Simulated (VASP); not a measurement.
GePd:

```
Ge Pd
1.0
     7.10078    0.14067    0.07411
     0.07034    3.50821    0.00876
     0.05529    0.01307    5.30401
Ge Pd
4 4
Direct
  0.97972 0.52028 0.83578
  0.49973 0.50878 0.80656
  0.24339 0.01863 0.15868
  0.75225 0.97417 0.18210
  0.98628 0.49535 0.35159
  0.48478 0.47728 0.36298
  0.25368 0.99188 0.67469
  0.74623 0.02970 0.62886
```

The cell was built by a generator and needn't be a form met in nature.

```yaml
Program: VASP 6.6.1
Task: relaxation of cell and atoms
Functional: PBE
Potentials_or_basis: VASP PAW PBE potentials, release 64 (Ge_d, Pd)
Cutoff: 520 eV
k_mesh: 3 × 6 × 4
Occupations: gaussian, width 0.15 eV
Spin: no spin polarisation
```

At the start: pressure 1.0 GPa; volume 16.51 Å³/atom.

**Question.** Where does the relaxation end?

**Answer.** Over 25 steps the energy falls by 89.8 meV/atom and the volume is 16.18 Å³/atom (-2.0 %); space group P4/nmm (No. 129, to 0.05 Å).

Step by step:
```tsv
step	energy change (eV)	largest force (eV/Å)	pressure (GPa)	volume (Å³)
1	0.0000	2.0594	1.04	132.06
2	-0.4708	0.5866	-4.04	134.08
3	-0.4875	0.4320	-4.73	134.58
4	-0.5813	0.6664	4.17	125.49
5	-0.6182	0.4996	0.44	128.45
6	-0.6666	0.2754	0.65	128.33
7	-0.6870	0.1897	0.92	128.20
8	-0.6883	0.1966	1.02	128.15
9	-0.7053	0.1239	-1.21	130.44
10	-0.7054	0.1319	-0.96	130.19
11	-0.7139	0.0971	0.18	129.46
12	-0.7145	0.1001	-0.06	129.62
13	-0.7145	0.0846	-0.02	129.58
14	-0.7145	0.0931	-0.05	129.60
15	-0.7167	0.0524	-0.07	129.43
16	-0.7177	0.0374	0.04	129.25
17	-0.7177	0.0409	0.22	129.24
18	-0.7175	0.0257	-0.45	129.77
19	-0.7180	0.0416	-0.26	129.48
20	-0.7179	0.0388	0.02	129.41
21	-0.7179	0.0327	-0.20	129.44
22	-0.7179	0.0382	-0.03	129.42
23	-0.7179	0.0343	0.01	129.43
24	-0.7179	0.0339	-0.03	129.43
25	-0.7182	0.0159	-0.05	129.45
```

Final structure:
```yaml
crystal:
  lattice:
    - [7.09558, -0.00055, 0.00132]
    - [0.00049, 3.54409, 0.00017]
    - [0.00003, -0.00081, 5.14770]
  atoms:
    - { symbol: Ge, position: [0.99322, 0.50288, 0.83561] }
    - { symbol: Ge, position: [0.49322, 0.50250, 0.83498] }
    - { symbol: Ge, position: [0.24311, 0.00075, 0.16537] }
    - { symbol: Ge, position: [0.74320, 0.00096, 0.16464] }
    - { symbol: Pd, position: [0.99338, 0.50157, 0.34076] }
    - { symbol: Pd, position: [0.49314, 0.50167, 0.33994] }
    - { symbol: Pd, position: [0.24358, 0.00309, 0.66049] }
    - { symbol: Pd, position: [0.74322, 0.00265, 0.65946] }
```

Time and hardware: the PBE cell relaxation behind this (8 atoms in its input) took 16 min of wall time on 2 MPI ranks of Intel Xeon Platinum 8559C (Emerald Rapids). Command: `mpirun -np 2 vasp_std > vasp.out`. The host was shared with other jobs.

Checking the settings:

There is a warning in the output of the VASP run above:

```
You have a (more or less) 'small supercell' and for smaller cells
it is recommended to use the reciprocal-space projection scheme!
The real-space optimization is not efficient for small cells and it
is also less accurate ...
Therefore, set LREAL=.FALSE. in the INCAR file.
```

LREAL = Auto evaluates the projectors on a real-space grid. That approximation is meant to save time in large cells, and LREAL = .FALSE. avoids its error.

So the calculation was run again with this line in the INCAR, all else as before:

```
LREAL = .FALSE.
```

The warning no longer appears.

|  | first run | second run |
| --- | --- | --- |
| relaxed volume per atom (Å³) | 16.18 | 16.18 |
| relaxed length of the first cell vector (Å) | 7.096 | 7.093 |
| relaxed length of the second cell vector (Å) | 3.544 | 3.544 |
| relaxed length of the third cell vector (Å) | 5.148 | 5.149 |

Here the values hardly move, which could only be known by checking.

Both runs used VASP 6.6.1, the later one in a build with local bug fixes. The second took 47 min on one core of an Intel Xeon Platinum 8375C, on a shared host.
